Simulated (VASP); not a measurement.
The system is MgO (de600).

```
CELL_PARAMETERS angstrom
0.00000 2.12450 2.12450
2.12450 0.00000 2.12450
2.12450 2.12450 0.00000
ATOMIC_POSITIONS crystal
Mg 0.00000 0.00000 0.00000
O 0.50000 0.50000 0.50000
```

Base run:

```yaml
Program: VASP 6.6.1
Functional: LDA
Potentials_or_basis: VASP PAW LDA potentials, release 64 (Mg_sv, O)
Cutoff: 600 eV
k_mesh: 8 × 8 × 8
Occupations: gaussian, width 0.1 eV
Spin: no spin polarisation
```

Its results: band gap on the k mesh 4.43 eV, direct; pressure -9.5 GPa.

Question: The run is repeated on the same cell with these changes: potentials or basis from VASP PAW LDA potentials, release 64 (Mg_sv, O) to VASP PAW LDA potentials, release 64 (Mg, O); cutoff from 600 eV to 520 eV; further incar settings from ALGO = Normal; EDIFF = 1e-06; NBANDS = 15 to ALGO = Normal; EDIFF = 1e-07; NBANDS = 11; valence electrons from 16 to 8. What comes out?

Answer: Band gap on the k mesh 4.41 eV, direct; pressure -11.4 GPa.

Caveats: the cutoff is under 1.25 times the usual one of these potentials, so pressure, stress and relaxed cells hold a basis-set (Pulay) error (some runs).


Follow-up:

A setting needs another look in one of the VASP runs behind these results (MgO, LDA, 8×8×8 mesh, Mg_sv). ENCUT = 600 eV leaves little margin over the default cutoff (ENMAX) of the Mg_sv potential. An incomplete basis shows most in the stress, where it acts as a false pressure (Pulay stress), and so also in a relaxed cell. The usual choice for stresses is about 1.3 times the largest ENMAX.

The run was repeated with this line in the INCAR, all else as before:

```
ENCUT = 650
```

|  | first run | second run |
| --- | --- | --- |
| pressure (GPa) | -9.49 | -9.85 |
| gap on the k mesh (eV) | 4.43 | 4.43 |

With the change the pressure falls by 0.36 GPa. As far as this setting goes, the second run's values are the better ones. The other settings and the input cell are as before, and weren't tested.

Both runs used VASP 6.6.1, the later one in a build with local bug fixes that don't change this comparison. The second took 5.2 s on one core of an Intel Xeon 6975P-C, on a shared host.

Launch command of the runs: `mpirun -np 1 vasp_std > vasp.out`
